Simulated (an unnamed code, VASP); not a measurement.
# Cross-check of GaP between VASP and the unnamed code, part 2 of 2

One calculation is typed for both programs; each brings its own data sets. How far apart do they land? Of the first pair: The structure shown is the end of the unnamed-code relaxation below.

VASP 6.6.1 and the unnamed code.

So far, gap on the k-mesh: step 4 (side by side) 1.84.

## (6) VASP: single point, LDA, start cell, pair 2

Level of this step: LDA; plane waves and PAW (Ga_d, P) (VASP).

The same cell, functional (in two slightly different forms), mesh and smearing now go to VASP, with its own data sets.

Contents of INCAR:

```
SYSTEM = GaP
PREC = Accurate
ENCUT = 400
EDIFF = 1E-06
NELM = 120
ISMEAR = 0
SIGMA = 0.02
LREAL = .FALSE.
ALGO = Normal
GGA = CA
NBANDS = 15
LORBIT = 11
LWAVE = .FALSE.
LCHARG = .FALSE.
ISIF = 2
LDIPOL = .TRUE.
IDIPOL = 3
DIPOL = 0.5 0.5 0.407
LVHAR = .TRUE.
LASPH = .TRUE.
GGA_COMPAT = .FALSE.
EFERMI = MIDGAP
NELMDL = -8
KPAR = 2
```

Contents of POSCAR:

```
GaP
1.0
    3.9000010000      0.0000000000      0.0000000000
   -1.9500000000      3.3775000000      0.0000000000
    0.0000000000      0.0000000000     24.6000000000
Ga P
1 1
Direct
    0.3333331492      0.6666664693      0.4146341463
    0.6666664464      0.3333332346      0.3983739837
```

Contents of KPOINTS:

```
Automatic mesh
0
Gamma
9 9 1
0 0 0
```

Potentials, in the order of the species: Ga_d and P (LDA family, release 64).

The run is started by

```console
$ mpirun -np 2 vasp_std
```

Numbers of over 12 decimals in the logs are rounded to 6 here.

What it wrote:

```text
[... set-up lines as in an earlier step ...]
 entering main loop
       N       E                     dE             d eps       ncg     rms          rms(c)
DAV:   1     0.703751652227E+02    0.70375E+02   -0.65372E+03   440   0.721E+02
DAV:   2    -0.284253218084E+01   -0.73218E+02   -0.71284E+02   445   0.169E+02
DAV:   3    -0.951104820130E+01   -0.66685E+01   -0.66257E+01   487   0.526E+01
DAV:   4    -0.978937843301E+01   -0.27833E+00   -0.27816E+00   532   0.119E+01
[...]
DAV:  24    -0.927846416386E+01   -0.23929E-05   -0.75656E-08   355   0.205E-03    0.653E-04
DAV:  25    -0.927846529036E+01   -0.11265E-05   -0.37646E-08   320   0.123E-03    0.150E-04
DAV:  26    -0.927846546513E+01   -0.17477E-06   -0.52424E-09   369   0.541E-04
   1 F= -.92784655E+01 E0= -.92784655E+01  d E =0.000000E+00
```

Hardware: 2 MPI ranks of Intel Xeon at 2.60GHz (Ice Lake), shared host.

OUTCAR, selected parts (step 6):

```text
  Total       -1.6591866     -1.6591867     -0.1230775     -0.0000002      0.0000000      0.0000000
  in kB       -8.2037164     -8.2037167     -0.6085470     -0.0000012      0.0000000      0.0000000
  external PRESSURE =      -5.6719934 kB  Pullay stress =       0.0000000 kB

 POSITION                                       TOTAL-FORCE (eV/Angst)
 -----------------------------------------------------------------------------------
      0.00000      2.25167     10.20000         0.000000     -0.000000     -0.167954
      1.95000      1.12583      9.80000        -0.000000      0.000000      0.167954
 -----------------------------------------------------------------------------------
    total drift:                                0.000165      0.000253      0.002183

  FREE ENERGIE OF THE ION-ELECTRON SYSTEM (eV)
  ---------------------------------------------------
  free  energy   TOTEN  =        -9.2784654651 eV

  energy  without entropy=       -9.2784654651  energy(sigma->0) =       -9.27846547

[... 1 part as in an earlier step ...]

[... 2 further parts left out ...]
[key lines of the parts left out:]
E-fermi :  -3.6136
```

The run ends at a pressure of -0.57 GPa, with forces up to 0.17 eV/Å.

## (7) Differences

What differs besides the data sets and the points named for the pairs above, as far as they apply: the unnamed code takes its cutoff from its data sets, VASP runs at 400 eV. Total energies have different zeros and are not compared.

Forces (eV/Å; atoms numbered as in POSCAR):

| atom | unnamed code x, y, z | VASP x, y, z |
| --- | --- | --- |
| Ga1 | 0.000, 0.000, -0.171 | 0.000, 0.000, -0.168 |
| P2 | 0.000, 0.000, 0.170 | 0.000, 0.000, 0.168 |

The forces differ by 1.6 meV/Å r.m.s., which is 1.6 % of the r.m.s. force of 0.097 eV/Å (both taken over all components). Where the cell holds vacuum, a pressure given here is an average over it and none of the material.

## (8) the unnamed code: relaxation, LDA

This run makes the geometry at which the two programs are then compared.

The structure compared here is the end of the unnamed-code relaxation.

This is the run of step 5 again, met here at its other cell.

## (9) VASP: single point, LDA, relaxed cell, pair 3

The same cell, functional (in two slightly different forms), mesh and smearing now go to VASP, with its own data sets.

INCAR is that of step 6.

Contents of POSCAR:

```
GaP
1.0
    3.8271330112      0.0000000000      0.0000000000
   -1.9135665056      3.3143944114      0.0000000000
    0.0000000000      0.0000000000     24.6000000000
Ga P
1 1
Direct
    0.3333333333      0.6666666667      0.4134216414
    0.6666666667      0.3333333333      0.3995864887
```

KPOINTS is that of step 6.

The run is started by

```console
$ mpirun -np 2 vasp_std
```

What it wrote:

```text
[... set-up lines as in an earlier step ...]
 entering main loop
       N       E                     dE             d eps       ncg     rms          rms(c)
DAV:   1     0.721143765812E+02    0.72114E+02   -0.65591E+03   440   0.724E+02
DAV:   2    -0.268096237722E+01   -0.74795E+02   -0.71804E+02   468   0.170E+02
DAV:   3    -0.959304966278E+01   -0.69121E+01   -0.68817E+01   474   0.534E+01
DAV:   4    -0.986534928079E+01   -0.27230E+00   -0.27203E+00   545   0.117E+01
[...]
DAV:  24    -0.931411503538E+01   -0.11284E-05   -0.28638E-08   341   0.109E-03    0.104E-03
DAV:  25    -0.931411709061E+01   -0.20552E-05   -0.60292E-08   320   0.126E-03    0.360E-04
DAV:  26    -0.931411724623E+01   -0.15562E-06   -0.67123E-09   362   0.849E-04
   1 F= -.93141172E+01 E0= -.93141172E+01  d E =0.000000E+00
```

Parts of OUTCAR (step 9):

```text
  Total       -0.0320248     -0.0320248     -0.0542585      0.0000000     -0.0000000      0.0000000
  in kB       -0.1644312     -0.1644312     -0.2785900      0.0000000     -0.0000000      0.0000000
  external PRESSURE =      -0.2024841 kB  Pullay stress =       0.0000000 kB

 POSITION                                       TOTAL-FORCE (eV/Angst)
 -----------------------------------------------------------------------------------
     -0.00000      2.20960     10.17017        -0.000000      0.000000      0.002716
      1.91357      1.10480      9.82983         0.000000     -0.000000     -0.002716
 -----------------------------------------------------------------------------------
    total drift:                               -0.000000     -0.000000     -0.001595

  FREE ENERGIE OF THE ION-ELECTRON SYSTEM (eV)
  ---------------------------------------------------
  free  energy   TOTEN  =        -9.3141172462 eV

  energy  without entropy=       -9.3141172462  energy(sigma->0) =       -9.31411725

[... 1 part as in an earlier step ...]

[... 2 further parts left out ...]
[key lines of the parts left out:]
E-fermi :  -3.3667
```

The run ends at a pressure of -0.02 GPa, with forces up to 0.0027 eV/Å.

## (10) Comparison

The two programs side by side:

```
              quantity  unnamed  VASP  difference
gap on the k mesh (eV)   1.834  1.868      -0.034
```

A gap on the mesh is an upper bound, since the band edges may lie between its points. Where the cell holds vacuum, a pressure given here is an average over it and none of the material.

## (11) Outcome

```json
{
  "difference in gap on the k mesh (single point, LDA, relaxed cell, pair 1)": "-0.034 eV",
  "r.m.s. force difference (single point, LDA, start cell, pair 2)": "1.6 meV/Å",
  "difference in gap on the k mesh (single point, LDA, relaxed cell, pair 3)": "-0.034 eV"
}
```

In words: The difference in gap on the k mesh is -0.034 eV (single point, LDA, relaxed cell, pair 3), within the 0.08 eV picked in this series as the mark of a large difference. 3 further pairs of this series are not shown here. Such differences can come from data sets, numerical settings and the points named under the comparisons, not from the functional's error against experiment.

[Lines on the potential files, build, host, timing and source positions are cut from VASP's logs without a mark.]

[Logs are printed without paths, hosts, clocks, repeated set-up lines and the standing remarks that a program may print on its own settings, such as how far it seeks lower states.]

[Hosts, paths, dates, database ids (printed as entryN), source tags and the programs' standing remarks are cut or masked in the printed files.]

[VASP runs that did not converge can be left out without a line of their own.]
